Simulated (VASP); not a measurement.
# GaN (Fm-3m) in VASP: G0W0 quasiparticle levels with PBE

Aim: the G0W0 quasiparticle levels of GaN with PBE.

All numbers are computed with VASP 6.6.1; they aren't measurements. Logs are shortened: lines on timing, memory, paths and dates and some standing lists are left out, and cuts for length are marked.

### Step 1. The cell of the first run

Symmetry: Fm-3m, No. 225, cubic system. Conventional cell: a = 4.217 Å, b = 4.217 Å, c = 4.217 Å, α = 90.00°, β = 90.00°, γ = 90.00°. Ga (site symmetry m-3m) has 6 N at 2.11 Å within 2.8 Å. N (site symmetry m-3m) has 6 Ga at 2.11 Å within 2.8 Å.

### Step 2. G0W0 quasiparticle levels, PBE

File POSCAR:

```
GaN
1.0
    0.0000000000      2.1085152362      2.1085152362
    2.1085152362      0.0000000000      2.1085152362
    2.1085152362      2.1085152362      0.0000000000
Ga N
1 1
Direct
    0.0000000000      0.0000000000      0.0000000000
    0.5000000000      0.5000000000      0.5000000000
```

File INCAR.step1:

```
PREC = Accurate
ENCUT = 500
EDIFF = 1E-8
ISMEAR = 0
SIGMA = 0.01
LREAL = False
LASPH = True
NELM = 60
ALGO = Normal
LWAVE = True
LCHARG = False
GGA = PE
```

File INCAR.step2:

```
PREC = Accurate
ENCUT = 500
EDIFF = 1E-8
ISMEAR = 0
SIGMA = 0.01
LREAL = False
LASPH = True
NELM = 1
ALGO = Exact
LWAVE = True
LCHARG = False
GGA = PE
NBANDS = 39
LOPTICS = True
ISTART = 1
```

File INCAR.step3:

```
PREC = Accurate
ENCUT = 500
EDIFF = 1E-8
ISMEAR = 0
SIGMA = 0.01
LREAL = False
LASPH = True
ALGO = EVGW0
LWAVE = False
LCHARG = False
GGA = PE
NELMGW = 1
NBANDS = 39
ENCUTGW = 80.0
NOMEGA = 48
PRECFOCK = Fast
ISTART = 1
NBANDSGW = 17
```

File KPOINTS:

```
regular mesh
0
Gamma
  6 6 6
```

Potentials or basis: VASP PAW PBE potentials, release 64 (Ga_d_GW, N_GW).

The run is started by

```console
$ cat potpaw_PBE.64/Ga_d_GW/POTCAR potpaw_PBE.64/N_GW/POTCAR > POTCAR
$ cp INCAR.step1 INCAR
$ mpirun -np 1 vasp_std > vasp.out
$ cp INCAR.step2 INCAR
$ mpirun -np 1 vasp_std > vasp.out
$ cp INCAR.step3 INCAR
$ mpirun -np 1 vasp_std > vasp.out
```

OUTCAR:

```text
PREC = Accurate
   ENCUT = 500
   EDIFF = 1E-8
   ISMEAR = 0
   LREAL = False
   LASPH = True
   GGA = PE
   NELMGW = 1
   ENCUTGW = 80.0
   PRECFOCK = Fast
   ISTART = 1

 ion  position               nearest neighbor table
   1  0.000  0.000  0.000-   2 2.11   2 2.11   2 2.11   2 2.11   2 2.11   2 2.11
   2  0.500  0.500  0.500-   1 2.11   1 2.11   1 2.11   1 2.11   1 2.11   1 2.11

  LATTYP: Found a face centered cubic cell.
 ALAT       =     4.2170304724

  Lattice vectors:

 A1 = (   0.0000000000,   2.1085152362,   2.1085152362)
 A2 = (   2.1085152362,   0.0000000000,   2.1085152362)
 A3 = (   2.1085152362,   2.1085152362,   0.0000000000)

Analysis of symmetry for initial positions (statically):
=====================================================================
 Subroutine PRICEL returns:
 Original cell was already a primitive cell.

 Routine SETGRP: Setting up the symmetry group for a
 face centered cubic supercell.

 Subroutine GETGRP returns: Found 48 space group operations
 (whereof 48 operations were pure point group operations)
 out of a pool of 48 trial point group operations.

The static configuration has the point symmetry O_h .

Analysis of symmetry for dynamics (positions and initial velocities):
=====================================================================
 Subroutine PRICEL returns:
 Original cell was already a primitive cell.

 Routine SETGRP: Setting up the symmetry group for a
 face centered cubic supercell.

 Subroutine GETGRP returns: Found 48 space group operations
 (whereof 48 operations were pure point group operations)
 out of a pool of 48 trial point group operations.

The dynamic configuration has the point symmetry O_h .

 Subroutine INISYM returns: Found 48 space group operations
 (whereof 48 operations are pure point group operations),
 and found     1 'primitive' translations

----------------------------------------------------------------------------------------

                                     Primitive cell

  volume of cell :      18.7482

  direct lattice vectors                    reciprocal lattice vectors
     0.000000000  2.108515236  2.108515236    -0.237133691  0.237133691  0.237133691
     2.108515236  0.000000000  2.108515236     0.237133691 -0.237133691  0.237133691
     2.108515236  2.108515236  0.000000000     0.237133691  0.237133691 -0.237133691

  length of vectors
     2.981890844  2.981890844  2.981890844     0.410727601  0.410727601  0.410727601

  position of ions in fractional coordinates (direct lattice)
     0.000000000  0.000000000  0.000000000
     0.500000000  0.500000000  0.500000000

  ion indices of the primitive-cell ions
   primitive index   ion index
                 1           1
                 2           2

----------------------------------------------------------------------------------------

 KPOINTS: regular mesh

Automatic generation of k-mesh.
 Grid dimensions read from file:
 generate k-points for:    6    6    6

 Generating k-lattice:

  Cartesian coordinates                     Fractional coordinates (reciprocal lattice)
    -0.039522282  0.039522282  0.039522282     0.166666667  0.000000000  0.000000000
     0.039522282 -0.039522282  0.039522282     0.000000000  0.166666667  0.000000000
     0.039522282  0.039522282 -0.039522282     0.000000000  0.000000000  0.166666667

  Length of vectors
     0.068454600  0.068454600  0.068454600

  Shift w.r.t. Gamma in fractional coordinates (k-lattice)
     0.000000000  0.000000000  0.000000000

 Subroutine IBZKPT returns following result:
 ===========================================

 Found     16 irreducible k-points:

 Following reciprocal coordinates:
            Coordinates               Weight
  0.000000  0.000000  0.000000      1.000000
  0.166667  0.000000  0.000000      8.000000
  0.333333  0.000000  0.000000      8.000000
  0.500000  0.000000  0.000000      4.000000
  0.166667  0.166667  0.000000      6.000000
  0.333333  0.166667  0.000000     24.000000
[... 8 lines left out ...]
 -0.333333  0.333333  0.166667     24.000000
 -0.333333  0.500000  0.166667     12.000000
   k-points           NKPTS =     16   k-points in BZ     NKDIM =    216   number of bands    NBANDS=     39
   number of dos      NEDOS =    301   number of ions     NIONS =      2
   total plane-waves  NPLWV =  13824
   dimension x,y,z NGX =    24 NGY =   24 NGZ =   24
   dimension x,y,z NGXF=    48 NGYF=   48 NGZF=   48
   ions per type =               1   1
   NGX,Y,Z   is equivalent  to a cutoff of  13.38, 13.38, 13.38 a.u.
   NGXF,Y,Z  is equivalent  to a cutoff of  26.76, 26.76, 26.76 a.u.
 SYSTEM =  unknown system
   PREC   = accura    normal or accurate (medium, high low for compatibility)
   ISTART =      1    job   : 0-new  1-cont  2-samecut
   ICHARG =      0    charge: 1-file 2-atom 10-const
   ISPIN  =      1    spin polarized calculation?
   LNONCOLLINEAR =      F non collinear calculations
   LSORBIT =      F    spin-orbit coupling
   LASPH  =      T    aspherical Exc in radial PAW
   ENCUT  =  500.0 eV  36.75 Ry    6.06 a.u.   5.44  5.44  5.44*2*pi/ulx,y,z
   NELM   =     60;   NELMIN=  2; NELMDL=  0     # of ELM steps
   EDIFF  = 0.1E-07   stopping-criterion for ELM
   LREAL  =      F    real-space projection
   EDIFFG = 0.1E-06   stopping-criterion for IOM
   NSW    =      0    number of steps for IOM
   IBRION =     -1    ionic relax: 0-MD 1-quasi-New 2-CG
   NFREE  =      0    steps in history (QN), initial steepest desc. (CG)
   ISIF   =      0    stress and relaxation
   ISYM   =      3    0-nonsym 1-usesym 2-fastsym
   POTIM  = 0.5000    time-step for ionic-motion
   TEBEG  =    0.0;   TEEND  =   0.0 temperature during run
   PSTRESS=    0.0 pullay stress
   NELECT =      18.0000    total number of electrons
   NUPDOWN=      -1.0000    fix difference up-down
   EMIN   =  10.00;   EMAX   =-10.00  energy-range for DOS
   EFERMI =   0.00;   METHOD = LEGACY
   ISMEAR =     0;   SIGMA  =   0.01  broadening in eV -4-tet -1-fermi 0-gaus
   EFERMI_NEDOS =   21; number of points for ismear=-14 and -15
   IALGO  =     38    algorithm
   IMIX   =      4    mixing-type and parameters
     AMIX     =   0.40;   BMIX     =  1.00
     AMIX_MAG =   1.60;   BMIX_MAG =  1.00
  volume/ion in A,a.u.               =       9.37        63.26
  Fermi-wavevector in a.u.,A,eV,Ry     =   1.615024  3.051952 35.488101  2.608302
  Thomas-Fermi vector in A             =   2.709838
   LORBIT       =      0    0 simple, 1 ext, 2 COOP (PROOUT), +10 PAW based schemes
   GGA     = PE    functional components
   LHFCALC =     T    Hartree Fock is set to
   PRECFOCK=fast      Normal, Fast or Accurate (Low or Medium for compatibility)
   ENCUT4O =  -1.0   cutoff for four orbital integrals eV
   NKREDX  =     1    reduce k-point grid by
   NKREDY  =     1    reduce k-point grid by
   NKREDZ  =     1    reduce k-point grid by
   AEXX    =    1.0000 exact exchange contribution
   HFSCREEN=    0.0000 screening length (either q_TF or 0.3 A-1)
   HFSCREENC=   0.0000 screening length for correlation (either q_TF or 0.3 A-1)
   ENCUTFOCK=  -1.0 apply spherical cutoff to Coloumb kernel
   IVDW    =     0    specifies the selected vdW correction
   LEPSILON=     F    determine dielectric tensor
   LRPA    =     F    only Hartree local field effects (RPA)
   LRPAFORCE           =     F    calculate RPA forces
   ENCUTGW             =  80.0    cutoff for response function in eV
   ENCUTGWSOFT         =  64.0    soft cutoff for Coulomb kernel in GW response function in eV
   ENCUTLF             =  -1.0    cutoff for local field effects
   NELMGW              =     1    number of iterations in solving QP/BSE equation
   NELMHF              =     1    number of iterations in the inner HF iteration
   NKREDLFX            =     1    NKREDLFY  =   1   NKREDLFZ  =   1
 non-spin polarized calculation
 Gauss-broadening in eV      SIGMA  =   0.01
  energy-cutoff  :      500.00
  volume of cell :       18.75
 maximum number of plane-waves:       531
 NGX is ok and might be reduce to    24
  NGX = 14; NGY = 14; NGZ = 14
   NGX = 11   NGY = 11   NGZ = 11
 maximum number of plane-waves:        34
 NGX is ok and might be reduce to    10

 QP shifts <psi_nk| G(iteration)W_0 |psi_nk>: iteration 1
 for sc-GW calculations column KS-energies equals QP-energies in previous step
 and V_xc(KS)=  KS-energies - (<T + V_ion + V_H > + <T+V_H+V_ion>^1  + <V_x>^1)

 k-point   1 :       0.0000    0.0000    0.0000
  band No.  KS-energies  QP-energies   sigma(KS)   V_xc(KS)     V^pw_x(r,r')   Z            occupation Imag(sigma)

      1      -9.5991     -10.3459     -15.6194     -14.5440     -24.4163       0.6944       2.0000       1.4104
      2      -6.3010      -9.8374     -26.4548     -21.6471     -34.9896       0.7356       2.0000       0.2238
      3      -6.3010      -9.8374     -26.4548     -21.6471     -34.9896       0.7356       2.0000       0.2238
      4      -6.3010      -9.8374     -26.4548     -21.6471     -34.9896       0.7356       2.0000       0.2238
      5      -6.2045      -9.8469     -26.7872     -21.8491     -35.4640       0.7376       2.0000       0.2759
      6      -6.2045      -9.8469     -26.7872     -21.8491     -35.4640       0.7376       2.0000       0.2759
[... 9 lines left out ...]
     16      23.6770      24.7479     -11.3537     -12.7475      -4.5181       0.7683       0.0000      -0.6032
     17      23.8723      24.2149      -8.8460      -9.2806      -2.5749       0.7884       0.0000      -0.3534

 k-point   2 :       0.1667    0.0000    0.0000
  band No.  KS-energies  QP-energies   sigma(KS)   V_xc(KS)     V^pw_x(r,r')   Z            occupation Imag(sigma)

      1      -9.0633      -9.7901     -15.7528     -14.7059     -24.4490       0.6942       2.0000       1.3467
      2      -6.3202      -9.8398     -26.3697     -21.5849     -34.8998       0.7356       2.0000       0.2297
      3      -6.2980      -9.8555     -26.5100     -21.6751     -35.1041       0.7358       2.0000       0.2491
      4      -6.2980      -9.8555     -26.5100     -21.6751     -35.1041       0.7358       2.0000       0.2491
      5      -6.2136      -9.8170     -26.6886     -21.8008     -35.3178       0.7372       2.0000       0.2571
      6      -6.2136      -9.8170     -26.6886     -21.8008     -35.3178       0.7372       2.0000       0.2571
[... 9 lines left out ...]
     16      24.2832      25.0387     -11.4302     -12.3750      -5.6396       0.7997       0.0000      -0.4111
     17      29.4140      30.0846     -10.1171     -10.9503      -3.5842       0.8049       0.0000      -0.7522

 k-point   3 :       0.3333    0.0000    0.0000
  band No.  KS-energies  QP-energies   sigma(KS)   V_xc(KS)     V^pw_x(r,r')   Z            occupation Imag(sigma)
[... 253 lines left out ...]
      1      -7.5730      -9.8112     -22.3093     -19.1482     -31.2048       0.7080       2.0000       0.6582
      2      -6.3695      -9.8569     -26.1926     -21.4475     -34.7658       0.7349       2.0000       0.2686
      3      -6.2791      -9.8246     -26.4637     -21.6456     -35.1000       0.7359       2.0000       0.2755
      4      -6.2714      -9.7775     -26.3238     -21.5609     -34.8438       0.7361       2.0000       0.2360
      5      -6.0506      -9.6445     -26.8091     -21.9396     -35.3718       0.7380       2.0000       0.2215
      6      -4.1452      -6.0410     -21.9969     -19.4267     -30.1199       0.7376       2.0000       0.6037
[... 9 lines left out ...]
     16      33.6579      34.7141     -10.5389     -11.8329      -3.7150       0.8162       0.0000      -1.1638
     17      35.3067      36.6940     -11.1918     -12.8640      -4.6307       0.8297       0.0000      -1.2286

 k-point  16 :      -0.3333    0.5000    0.1667
  band No.  KS-energies  QP-energies   sigma(KS)   V_xc(KS)     V^pw_x(r,r')   Z            occupation Imag(sigma)

      1      -7.8105     -10.0506     -22.3075     -19.1321     -31.2659       0.7054       2.0000       0.6598
      2      -6.3983      -9.8880     -26.1804     -21.4323     -34.6899       0.7350       2.0000       0.2346
      3      -6.2217      -9.8166     -26.6648     -21.7824     -35.3657       0.7363       2.0000       0.2916
      4      -6.1689      -9.7084     -26.5233     -21.7169     -35.0582       0.7364       2.0000       0.2305
      5      -6.0147      -9.6168     -26.8561     -21.9817     -35.4201       0.7390       2.0000       0.2192
      6      -3.4235      -5.3060     -22.4820     -19.9360     -30.5425       0.7394       2.0000       0.5580
[... 9 lines left out ...]
     16      35.0623      36.5748     -12.6561     -14.4644      -5.9437       0.8364       0.0000      -1.4761
     17      36.9951      38.6258     -12.4931     -14.4664      -5.0693       0.8264       0.0000      -1.8145
```

It took 5.7 min on 1 thread of Intel Xeon Platinum 8375C at 2.90GHz (Ice Lake), shared host; peak memory 0.25 GiB.

What came out:

- Quasiparticle gap: 1.45 eV
- Least direct quasiparticle gap: 3.72 eV
- Band gap of the starting levels on the mesh: 0.62 eV
- Least direct gap of the starting levels on the mesh: 2.83 eV

Caveat: the k points lie up to 0.43 Å⁻¹ apart; screening cutoff and mesh are small and nothing is extrapolated, so the quasiparticle values aren't converged.

Refining the calculation:

The output of the VASP run above holds a warning:

```
Automatic setting of frequency mesh for GW failed. Frequency mesh
properly not suitable for determining QP energies. Consider
increasing number of kpoints.
```

The frequency grid, with NOMEGA = 48 and OMEGAMAX left to VASP, is too coarse for a Kohn–Sham gap of 0.62 eV. The warning speaks of k-points, but it appears when OMEGAMAX/NOMEGA is more than about half the Kohn–Sham gap, and a denser frequency grid ends it on the same k mesh.

The run was repeated with these lines in the INCAR, all else as before:

```
NOMEGA = 112
OMEGAMAX = 30
```

The warning no longer appears. A third run, with NOMEGA = 208, tests whether that is enough.

|  | first run | second run | third run |
| --- | --- | --- | --- |
| quasiparticle gap (eV) | 1.45 | 1.47 | 1.46 |
| least direct quasiparticle gap (eV) | 3.72 | 3.73 | 3.71 |

Here the coarse grid did little harm: the three values of the gap lie within 0.02 eV, and those of the direct gap within 0.02 eV. That could only be known by checking. The k mesh, the bands and the response cutoff are unchanged, so this says nothing about their convergence.

All runs used VASP 6.6.1, the later ones in a build with local bug fixes that don't change this comparison. The second took 110 s on one core of an Intel Xeon 6975P-C, on a shared host.
